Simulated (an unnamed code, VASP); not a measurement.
# HfO2: VASP beside the unnamed code

Aim: how closely do two programs agree when they are given the same cell, functional and k mesh? The cell is taken from a series of runs on this material, whose earlier steps may have relaxed, scaled, displaced or heated it; both programs get it as it stands.

Program: the unnamed code. Level of theory: plane waves, with VASP 6.6.1 beside it; PBE. Results are calculated unless marked as measured.

### Step 1. The structure

The cell holds 3 atoms: 1 Hf and 2 O. Cell: a = 3.252 Å, b = 3.375 Å, c = 28.308 Å, α = 90.0°, β = 90.0°, γ = 118.8°. Vacuum lies along c.

As a file:

```xyz
3
Lattice="3.2524 0.0000 0.0000 -1.6262 2.9575 0.0000 0.0000 0.0000 28.3080" Properties=species:S:1:pos:R:3
Hf    0.0000    0.0000   10.0000
O     0.0000    1.9670   10.9336
O     1.6262    0.9905    9.0664
```

### Step 2. VASP: zone-centre phonons, PBE, pair 1

Second derivatives magnify differences that forces hide, and they need a tight electronic threshold.

Lines of VASP's logs that name or quote its potential files are left out.

Contents of INCAR:

```
SYSTEM = HfO2
PREC = Accurate
ENCUT = 600
EDIFF = 1E-08
NELM = 120
ISMEAR = 0
SIGMA = 0.01
LREAL = .FALSE.
ALGO = Normal
GGA = PE
NBANDS = 17
LASPH = .TRUE.
LORBIT = 11
LWAVE = .FALSE.
LCHARG = .FALSE.
ISIF = 2
LDIPOL = .TRUE.
IDIPOL = 3
DIPOL = 0.5 0.5 0.353
LVHAR = .TRUE.
IBRION = 8
GGA_COMPAT = .FALSE.
EFERMI = MIDGAP
NELMDL = -8
KPAR = 2
```

Contents of POSCAR:

```
HfO2
1.0
    3.2523832784      0.0000000000      0.0000000000
   -1.6261916392      2.9574788690      0.0000000000
    0.0000000000      0.0000000000     28.3080000000
Hf O
1 2
Direct
    0.0000000000      0.0000000000      0.3532570298
    0.3325407791      0.6650815582      0.3862375332
    0.6674592209      0.3349184418      0.3202765264
```

Contents of KPOINTS:

```
Automatic mesh
0
Gamma
9 9 1
0 0 0
```

The projector-augmented-wave data sets are Hf_pv and O (PBE family, release 64).

Started as:

```bash
$ mpirun -np 2 vasp_std
```

Numbers of over 12 decimals in the logs are rounded to 6 here.

What it wrote:

```text
[banner, memory and clock lines left out]
running    2 mpi-ranks, on    1 nodes
 distrk:  each k-point on    1 cores,    2 groups
 distr:  one band on    1 cores,    1 groups

 POSCAR found type information on POSCAR HfO
 POSCAR found :  2 types and       3 ions
 LDA part: xc-table for (Slater+PW92), standard interpolation
 POSCAR, INCAR and KPOINTS ok, starting setup
 FFT: planning ... GRIDC
 FFT: planning ... GRID_SOFT
 FFT: planning ... GRID
 WAVECAR not read
 entering main loop
       N       E                     dE             d eps       ncg     rms          rms(c)
DAV:   1     0.150951305610E+03    0.15095E+03   -0.10607E+04  1058   0.106E+03
DAV:   2    -0.114944570491E+02   -0.16245E+03   -0.15554E+03  1176   0.216E+02
DAV:   3    -0.351209400599E+02   -0.23626E+02   -0.23561E+02   994   0.863E+01
DAV:   4    -0.355915997876E+02   -0.47066E+00   -0.46933E+00  1254   0.134E+01
DAV:   5    -0.355972315807E+02   -0.56318E-02   -0.56253E-02  1107   0.138E+00
DAV:   6    -0.355973805209E+02   -0.14894E-03   -0.14888E-03  1258   0.221E-01
DAV:   7    -0.355973855353E+02   -0.50144E-05   -0.50138E-05  1203   0.376E-02
DAV:   8    -0.355973857244E+02   -0.18916E-06   -0.18911E-06  1266   0.744E-03    0.501E+01
DAV:   9    -0.299552046704E+02    0.56422E+01   -0.32122E+01   955   0.350E+01    0.440E+01
DAV:  10    -0.297633292473E+02    0.19188E+00   -0.18411E+00  1055   0.104E+01    0.244E+01
DAV:  11    -0.297211985526E+02    0.42131E-01   -0.30793E-01  1258   0.407E+00    0.451E+00
DAV:  12    -0.297099217196E+02    0.11277E-01   -0.35287E-02  1165   0.159E+00    0.231E+00
DAV:  13    -0.297088508122E+02    0.10709E-02   -0.37535E-03  1330   0.415E-01    0.191E-01
DAV:  14    -0.297088303105E+02    0.20502E-04   -0.25803E-04  1103   0.112E-01    0.200E-01
[...]
DAV:  23    -0.297097786372E+02   -0.13827E-04   -0.54303E-07  1125   0.216E-03    0.391E-04
DAV:  24    -0.297097806394E+02   -0.20022E-05   -0.17842E-08  1098   0.505E-04    0.288E-04
DAV:  25    -0.297097825950E+02   -0.19556E-05   -0.10746E-08   905   0.397E-04    0.955E-05
DAV:  26    -0.297097829390E+02   -0.34406E-06   -0.10771E-09   954   0.166E-04    0.979E-05
DAV:  27    -0.297097831046E+02   -0.16554E-06   -0.67435E-10   782   0.108E-04    0.173E-05
DAV:  28    -0.297097831321E+02   -0.27525E-07    0.72456E-11   912   0.494E-05    0.314E-05
DAV:  29    -0.297097831438E+02   -0.11666E-07    0.14533E-10   786   0.386E-05    0.326E-06
DAV:  30    -0.297097831486E+02   -0.48242E-08    0.21035E-10   869   0.196E-05
   1 F= -.29709783E+02 E0= -.29709783E+02  d E =0.000000E+00
 Linear response reoptimize wavefunctions to high precision
DAV:   1    -0.297097831485E+02    0.12915E-09    0.22349E-10   927   0.901E-06
DAV:   2    -0.297097831484E+02    0.18190E-10    0.21561E-10   792   0.220E-06
 Linear response DOF=           6
 Linear response progress:
  Degree of freedom:   1/  6
       N       E                     dE             d eps       ncg     rms          rms(c)
RMM:   1    -0.223079501105E+00   -0.22308E+00    0.26023E+00  1022   0.102E+01
RMM:   2    -0.218203502655E+00    0.48760E-02   -0.30268E-02  1321   0.118E+00    0.915E-01
RMM:   3    -0.217289552193E+00    0.91395E-03   -0.10749E-03  1502   0.185E-01    0.514E-01
RMM:   4    -0.216467883611E+00    0.82167E-03   -0.22423E-04  1704   0.980E-02    0.203E-01
RMM:   5    -0.216082978636E+00    0.38490E-03   -0.27835E-05  1718   0.401E-02    0.163E-02
RMM:   6    -0.216110278996E+00   -0.27300E-04   -0.55614E-06  1748   0.141E-02    0.208E-02
RMM:   7    -0.216111811865E+00   -0.15329E-05   -0.53495E-07  1891   0.445E-03    0.160E-02
RMM:   8    -0.216100141831E+00    0.11670E-04   -0.15756E-06  1736   0.237E-03    0.102E-03
RMM:   9    -0.216098695272E+00    0.14466E-05   -0.25689E-06  1934   0.647E-04    0.165E-04
RMM:  10    -0.216098803618E+00   -0.10835E-06   -0.30489E-06  1839   0.219E-04    0.919E-05
RMM:  11    -0.216098909340E+00   -0.10572E-06   -0.25901E-06  2015   0.970E-05    0.114E-04
RMM:  12    -0.216098940899E+00   -0.31559E-07   -0.13791E-06  1956   0.476E-05    0.472E-05
RMM:  13    -0.216098967957E+00   -0.27058E-07   -0.72843E-07  1857   0.331E-05    0.125E-05
RMM:  14    -0.216098969686E+00   -0.17295E-08   -0.41474E-07  1766   0.262E-05    0.127E-05
[...]
RMM:   8    -0.219946898337E+00    0.73873E-05   -0.39072E-07  1715   0.208E-03    0.137E-03
RMM:   9    -0.219942149578E+00    0.47488E-05   -0.24129E-06  1896   0.119E-03    0.510E-04
RMM:  10    -0.219941679532E+00    0.47005E-06   -0.36880E-06  1945   0.383E-04    0.293E-04
RMM:  11    -0.219942287856E+00   -0.60832E-06   -0.51559E-06  1713   0.227E-04    0.691E-05
RMM:  12    -0.219942413579E+00   -0.12572E-06   -0.25408E-06  1752   0.117E-04    0.240E-05
RMM:  13    -0.219942444287E+00   -0.30708E-07   -0.15122E-06  1682   0.135E-04    0.426E-05
RMM:  14    -0.219942430159E+00    0.14127E-07   -0.90875E-07  1705   0.982E-05    0.152E-05
RMM:  15    -0.219942407869E+00    0.22291E-07   -0.60328E-07  1686   0.720E-05    0.179E-05
RMM:  16    -0.219942400990E+00    0.68787E-08   -0.30222E-07  1733   0.436E-05    0.600E-06
RMM:  17    -0.219942409600E+00   -0.86100E-08   -0.17411E-07  1675   0.442E-05    0.324E-06
RMM:  18    -0.219942410291E+00   -0.69150E-09   -0.11931E-07  1730   0.280E-05    0.955E-07
[...]
RMM:  19    -0.285424440247E+00    0.22295E-06   -0.15025E-07  1674   0.892E-05    0.158E-05
RMM:  20    -0.285424306228E+00    0.13402E-06   -0.17456E-08  1668   0.784E-05    0.353E-06
RMM:  21    -0.285424346327E+00   -0.40099E-07   -0.91665E-08  1717   0.381E-05    0.238E-06
RMM:  22    -0.285424466648E+00   -0.12032E-06   -0.97054E-08  1657   0.317E-05    0.226E-06
RMM:  23    -0.285424555680E+00   -0.89032E-07   -0.57282E-08  1678   0.269E-05    0.149E-06
RMM:  24    -0.285424645450E+00   -0.89770E-07   -0.35399E-08  1623   0.257E-05    0.949E-07
RMM:  25    -0.285424693754E+00   -0.48304E-07   -0.21114E-08  1631   0.246E-05    0.376E-07
RMM:  26    -0.285424701481E+00   -0.77269E-08   -0.13444E-08  1577   0.235E-05    0.264E-07
 first order change of Fermi-energy   0.17737E+00
 force on displaced ion       1 direction 3 :  -0.000   2.137 -29.762
 Linear response progress:
  Degree of freedom:   4/  6
       N       E                     dE             d eps       ncg     rms          rms(c)
RMM:   1    -0.367633513603E+00   -0.36763E+00    0.29970E-01  3205   0.388E+00
RMM:   2    -0.360627919726E+00    0.70056E-02   -0.12060E-02  2352   0.697E-01    0.836E-01
RMM:   3    -0.361987421528E+00   -0.13595E-02   -0.10312E-03  2290   0.195E-01    0.497E-01
RMM:   4    -0.364253585374E+00   -0.22662E-02   -0.76368E-04  2202   0.188E-01    0.383E-02
RMM:   5    -0.364037295313E+00    0.21629E-03   -0.51504E-05  2412   0.379E-02    0.329E-02
RMM:   6    -0.363950665663E+00    0.86630E-04   -0.38175E-06  2544   0.121E-02    0.275E-02
RMM:   7    -0.363938457042E+00    0.12209E-04   -0.31465E-07  2377   0.414E-03    0.120E-02
RMM:   8    -0.363919856194E+00    0.18601E-04   -0.14490E-07  2377   0.271E-03    0.860E-04
RMM:   9    -0.363924386935E+00   -0.45307E-05   -0.15423E-08  2691   0.814E-04    0.912E-04
RMM:  10    -0.363925172138E+00   -0.78520E-06   -0.33643E-10  2682   0.195E-04    0.516E-04
RMM:  11    -0.363924837549E+00    0.33459E-06    0.30410E-09  2460   0.161E-04    0.314E-04
RMM:  12    -0.363924886849E+00   -0.49300E-07   -0.19747E-08  2773   0.464E-05    0.920E-05
RMM:  13    -0.363924943466E+00   -0.56618E-07   -0.11088E-09  2762   0.290E-05    0.323E-05
RMM:  14    -0.363924950215E+00   -0.67489E-08   -0.21237E-08  2627   0.230E-05    0.482E-06
 first order change of Fermi-energy  -0.20126E-03
 force on displaced ion       2 direction 1 :  -8.728   0.015  -0.004
 Linear response progress:
  Degree of freedom:   5/  6
       N       E                     dE             d eps       ncg     rms          rms(c)
RMM:   1    -0.368476394293E+00   -0.36848E+00    0.29686E-01  1930   0.386E+00
RMM:   2    -0.360881914089E+00    0.75945E-02   -0.11506E-02  1431   0.691E-01    0.756E-01
RMM:   3    -0.362175544309E+00   -0.12936E-02   -0.10807E-03  1386   0.199E-01    0.457E-01
[... 3 lines left out ...]
RMM:   7    -0.364044699160E+00    0.18537E-04   -0.36485E-07  1434   0.449E-03    0.109E-02
RMM:   8    -0.364029668579E+00    0.15031E-04   -0.17232E-07  1520   0.322E-03    0.179E-03
RMM:   9    -0.364032905577E+00   -0.32370E-05   -0.18645E-08  1623   0.734E-04    0.687E-04
RMM:  10    -0.364035073864E+00   -0.21683E-05   -0.45840E-09  1586   0.365E-04    0.432E-04
RMM:  11    -0.364035843114E+00   -0.76925E-06   -0.25013E-09  1593   0.203E-04    0.264E-04
RMM:  12    -0.364035694052E+00    0.14906E-06    0.10615E-09  1635   0.767E-05    0.618E-05
RMM:  13    -0.364035773186E+00   -0.79134E-07   -0.25601E-08  1629   0.709E-05    0.468E-05
RMM:  14    -0.364035852241E+00   -0.79056E-07   -0.31136E-08  1655   0.854E-05    0.494E-05
RMM:  15    -0.364035758093E+00    0.94148E-07   -0.70457E-08  1688   0.656E-05    0.483E-05
RMM:  16    -0.364035756759E+00    0.13344E-08   -0.52653E-08  1658   0.436E-05    0.293E-05
 first order change of Fermi-energy   0.45826E+00
 force on displaced ion       2 direction 2 :   0.000  -7.074   0.946
 Linear response progress:
  Degree of freedom:   6/  6
       N       E                     dE             d eps       ncg     rms          rms(c)
RMM:   1    -0.396467937873E+00   -0.39647E+00    0.25133E-01  2035   0.384E+00
RMM:   2    -0.382337891105E+00    0.14130E-01   -0.10549E-02  1487   0.691E-01    0.650E-01
RMM:   3    -0.382970477373E+00   -0.63259E-03   -0.35592E-03  1457   0.308E-01    0.407E-01
RMM:   4    -0.384053401778E+00   -0.10829E-02   -0.15048E-03  1500   0.218E-01    0.110E-01
RMM:   5    -0.384095305835E+00   -0.41904E-04   -0.37387E-04  1464   0.102E-01    0.348E-02
RMM:   6    -0.383922459537E+00    0.17285E-03   -0.19941E-05  1535   0.234E-02    0.198E-02
RMM:   7    -0.383899088666E+00    0.23371E-04   -0.12266E-06  1556   0.764E-03    0.661E-03
RMM:   8    -0.383898234237E+00    0.85443E-06   -0.96110E-07  1495   0.487E-03    0.204E-03
RMM:   9    -0.383902801083E+00   -0.45668E-05   -0.42697E-07  1576   0.219E-03    0.795E-04
RMM:  10    -0.383910078252E+00   -0.72772E-05   -0.68253E-07  1545   0.240E-03    0.884E-04
RMM:  11    -0.383907762121E+00    0.23161E-05   -0.48619E-07  1678   0.171E-03    0.781E-04
RMM:  12    -0.383903369612E+00    0.43925E-05   -0.48683E-07  1653   0.170E-03    0.322E-04
RMM:  13    -0.383901139027E+00    0.22306E-05   -0.74793E-07  1668   0.757E-04    0.634E-04
RMM:  14    -0.383898929530E+00    0.22095E-05   -0.92212E-07  1670   0.378E-04    0.271E-04
[...]
RMM:  19    -0.383896337280E+00    0.78236E-07   -0.10022E-07  1605   0.638E-05    0.711E-06
RMM:  20    -0.383896377978E+00   -0.40698E-07   -0.63284E-08  1652   0.546E-05    0.804E-06
RMM:  21    -0.383896405579E+00   -0.27602E-07   -0.12721E-08  1543   0.350E-05    0.692E-06
RMM:  22    -0.383896465118E+00   -0.59538E-07   -0.25652E-08  1558   0.321E-05    0.423E-06
RMM:  23    -0.383896484327E+00   -0.19210E-07   -0.18656E-08  1511   0.238E-05    0.187E-06
RMM:  24    -0.383896504944E+00   -0.20617E-07   -0.18343E-08  1507   0.232E-05    0.585E-07
RMM:  25    -0.383896517043E+00   -0.12099E-07   -0.20553E-08  1488   0.224E-05    0.568E-07
RMM:  26    -0.383896523648E+00   -0.66042E-08   -0.20108E-08  1438   0.222E-05    0.227E-07
 first order change of Fermi-energy  -0.18879E+01
 force on displaced ion       2 direction 3 :  -0.000   1.050 -12.428
 Linear response finished
```

OUTCAR, selected parts (step 2):

```text
ion  position               nearest neighbor table
   1  0.000  0.000  0.353-   3 2.12   3 2.12   2 2.12   2 2.12   3 2.18   2 2.18
   2  0.333  0.665  0.386-   1 2.12   1 2.12   1 2.18
   3  0.667  0.335  0.320-   1 2.12   1 2.12   1 2.18

  LATTYP: Found a base centered orthorhombic cell.
 ALAT       =     3.2523832784
 B/A-ratio  =     1.8186533479
 C/A-ratio  =     8.7037712277

 Subroutine GETGRP returns: Found  4 space group operations
 (whereof  2 operations were pure point group operations)

The static configuration has the point symmetry C_1h.
 The point group associated with its full space group is C_2h.

 Found     25 irreducible k-points:

   k-points           NKPTS =     25   k-points in BZ     NKDIM =     25   number of bands    NBANDS=     17

   dimension x,y,z NGX =    28 NGY =   28 NGZ =  240
   dimension x,y,z NGXF=    56 NGYF=   56 NGZF=  480

   ENCUT  =  600.0 eV  44.10 Ry    6.64 a.u.   6.50  6.74 56.54*2*pi/ulx,y,z

   NELECT =      22.0000    total number of electrons

 k-points in reciprocal lattice and weights: Automatic mesh
   0.00000000  0.00000000  0.00000000       0.012
   0.11111111 -0.00000000  0.00000000       0.049
   0.22222222 -0.00000000  0.00000000       0.049
   0.33333333 -0.00000000  0.00000000       0.049
   0.44444444 -0.00000000  0.00000000       0.049
   0.00000000  0.11111111  0.00000000       0.025
   0.11111111  0.11111111  0.00000000       0.049
   0.22222222  0.11111111  0.00000000       0.049
   0.33333333  0.11111111  0.00000000       0.049
[...]
0.00000000  0.44444444  0.00000000       0.025
   0.11111111  0.44444444  0.00000000       0.025

 dipolmoment           0.000000      0.000000     -0.000000 electrons x Angstroem

 average (electrostatic) potential at core
       1 -47.3016       2 -79.3694       3 -79.3694

  Total       -1.7459117     -5.1382362     -0.4293622      0.0000000      0.0396329      0.0000000
  in kB      -10.2730715    -30.2337552     -2.5263981      0.0000000      0.2332029      0.0000000
  external PRESSURE =     -14.3444083 kB  Pullay stress =       0.0000000 kB

  energy-cutoff  :      600.00
  volume of cell :      272.29
      direct lattice vectors                 reciprocal lattice vectors
     3.252383278  0.000000000  0.000000000     0.307466837  0.169062915  0.000000000
    -1.626191639  2.957478869  0.000000000     0.000000000  0.338125831  0.000000000
     0.000000000  0.000000000 28.308000000     0.000000000  0.000000000  0.035325703

 POSITION                                       TOTAL-FORCE (eV/Angst)
 -----------------------------------------------------------------------------------
      0.00000      0.00000     10.00000         0.000000     -0.000000      0.000000
      0.00000      1.96696     10.93361         0.000000      0.021763     -0.185062
      1.62619      0.99051      9.06639        -0.000000     -0.021763      0.185062
 -----------------------------------------------------------------------------------
    total drift:                                0.000000      0.000001     -0.000033

 Eigenvectors and eigenvalues of the dynamical matrix
 ----------------------------------------------------

   1 f  =   15.492161 THz    97.340116 2PiTHz  516.762853 cm-1    64.070399 meV
             X         Y         Z           dx          dy          dz
      0.000000  0.000000 10.000000     0.000000    0.000000   -0.000000
      0.000000  1.966965 10.933612     0.000000    0.162748   -0.688123
      1.626192  0.990514  9.066388    -0.000000   -0.162748    0.688123

   2 f  =   14.976131 THz    94.097805 2PiTHz  499.549953 cm-1    61.936273 meV
             X         Y         Z           dx          dy          dz
      0.000000  0.000000 10.000000    -0.000000    0.000000    0.000000
      0.000000  1.966965 10.933612     0.707107   -0.000000    0.000000
      1.626192  0.990514  9.066388    -0.707107   -0.000000   -0.000000

   3 f  =   13.870676 THz    87.152025 2PiTHz  462.675934 cm-1    57.364479 meV
             X         Y         Z           dx          dy          dz
      0.000000  0.000000 10.000000    -0.000000   -0.000000    0.000000
      0.000000  1.966965 10.933612    -0.000000    0.688123    0.162748
      1.626192  0.990514  9.066388     0.000000   -0.688123   -0.162748

   4 f  =   13.707065 THz    86.124029 2PiTHz  457.218471 cm-1    56.687840 meV
             X         Y         Z           dx          dy          dz
      0.000000  0.000000 10.000000     0.000000   -0.053991    0.470793
      0.000000  1.966965 10.933612    -0.000000    0.089996   -0.616133
      1.626192  0.990514  9.066388     0.000000    0.089996   -0.616133

   5 f  =    7.069452 THz    44.418674 2PiTHz  235.811521 cm-1    29.236889 meV
             X         Y         Z           dx          dy          dz
      0.000000  0.000000 10.000000    -0.390753   -0.000000   -0.000000
      0.000000  1.966965 10.933612     0.650889    0.000000   -0.000000
      1.626192  0.990514  9.066388     0.650889    0.000000   -0.000000

   6 f  =    4.719225 THz    29.651765 2PiTHz  157.416402 cm-1    19.517138 meV
             X         Y         Z           dx          dy          dz
      0.000000  0.000000 10.000000     0.000000   -0.382999   -0.182626
      0.000000  1.966965 10.933612    -0.000000    0.639024    0.040347
      1.626192  0.990514  9.066388    -0.000000    0.639024    0.040347

   7 f/i=    0.001948 THz     0.012238 2PiTHz    0.064968 cm-1     0.008055 meV
             X         Y         Z           dx          dy          dz
      0.000000  0.000000 10.000000    -0.000000   -0.920712   -0.000223
      0.000000  1.966965 10.933612    -0.000000   -0.275943   -0.000051
      1.626192  0.990514  9.066388    -0.000000   -0.275943   -0.000051

   8 f/i=    0.006505 THz     0.040873 2PiTHz    0.216991 cm-1     0.026903 meV
             X         Y         Z           dx          dy          dz
      0.000000  0.000000 10.000000     0.920496   -0.000000   -0.000000
      0.000000  1.966965 10.933612     0.276304   -0.000000   -0.000000
      1.626192  0.990514  9.066388     0.276304   -0.000000   -0.000000

   9 f/i=    1.480862 THz     9.304530 2PiTHz   49.396236 cm-1     6.124350 meV
             X         Y         Z           dx          dy          dz
      0.000000  0.000000 10.000000    -0.000000    0.051826   -0.863135
      0.000000  1.966965 10.933612    -0.000000   -0.086049   -0.344604
      1.626192  0.990514  9.066388    -0.000000   -0.086049   -0.344604

 ELASTIC MODULI CONTR FROM IONIC RELAXATION (kBar)
 Direction    XX          YY          ZZ          XY          YZ          ZX
 --------------------------------------------------------------------------------
 XX        -118.8273   -107.8718   -139.7659     -0.0000     26.9196      0.0000
 YY        -107.8718    -97.9281   -126.9775     -0.0000     23.9961      0.0000
 ZZ        -139.7659   -126.9775   -169.8841     -0.0000      6.8424      0.0000
 XY          -0.0000     -0.0000     -0.0000     -5.2984      0.0000     29.3599
 YZ          26.9196     23.9961      6.8424      0.0000   -118.3132     -0.0000
 ZX           0.0000      0.0000      0.0000     29.3599     -0.0000   -162.6925
 --------------------------------------------------------------------------------

 vacuum level on the upper side and lower side of the slab         1.342         1.342
```

The gap is read on the k-mesh alone, so it is an upper bound where the band edges lie off the mesh. Energies printed during the response cycles are not total energies of the cell. Harder data sets than Hf_pv exist (the GW ones), and pressures, volumes and forces can shift noticeably with them.

### A fault in the set-up: the dipole correction in a response run

The input of VASP's phonon run in step 2 combines linear response (IBRION = 8) with the dipole correction (LDIPOL). VASP doesn't warn of that, but in this version the combination can spoil the modes that move atoms along the normal. The modes show it: a free slab can be moved in any direction at no cost, so three of them must be zero, yet only two lie within 10 cm⁻¹ of zero.

The rerun leaves the dipole correction out. Changes to INCAR:

```diff
-LDIPOL = .TRUE.
-IDIPOL = 3
-DIPOL = 0.5 0.5 0.353
-LVHAR = .TRUE.
-KPAR = 2
+KPAR = 8
```

KPAR shares the k points among the ranks. Before and after:

| run | LDIPOL |
| --- | --- |
| first run | on |
| rerun | off |
| finite displacements | on |

The modes in cm⁻¹, with imaginary ones negative and each column sorted, so that a row need not be the same vibration throughout:

| no. | first run | rerun | finite displacements |
| --- | --- | --- | --- |
| 1 | -49.4 | -0.3 | -0.2 |
| 2 | -0.2 | -0.2 | -0.2 |
| 3 | -0.1 | -0.1 | -0.1 |
| 4 | 157.4 | 158.5 | 158.5 |
| 5 | 235.8 | 235.8 | 236.2 |
| 6 | 457.2 | 462.6 | 463.0 |
| 7 | 462.7 | 493.5 | 499.8 |
| 8 | 499.5 | 499.6 | 500.0 |
| 9 | 516.8 | 515.7 | 515.8 |

Finite displacements (IBRION = 6) are an independent check, and do work with the dipole correction. Row by row, the rerun and that check differ by at most 6.3 cm⁻¹. The first run was on 2 MPI ranks of Intel Xeon Platinum 8375C at 2.90GHz (Ice Lake), shared host. The new runs used another build of VASP 6.6.1, on 8 MPI ranks of AMD EPYC (Zen 5) in a virtual machine, shared host.

Row by row, the first run and the rerun differ most at no. 1 (-49.4 against -0.3 cm⁻¹) and no. 7 (462.7 against 493.5 cm⁻¹). The new values replace the first ones. The other numbers above are still those of the first settings.

(Continued in part 2 of 3.)

[Lines on the potential files, build, host, timing and source positions are cut from VASP's logs without a mark.]

[Logs are printed without paths, hosts, clocks, repeated set-up lines and the standing remarks that a program may print on its own settings, such as how far it seeks lower states.]

[Hosts, paths, dates, database ids (printed as entryN), source tags and the programs' standing remarks are cut or masked in the printed files.]

[VASP runs that did not converge can be left out without a line of their own.]
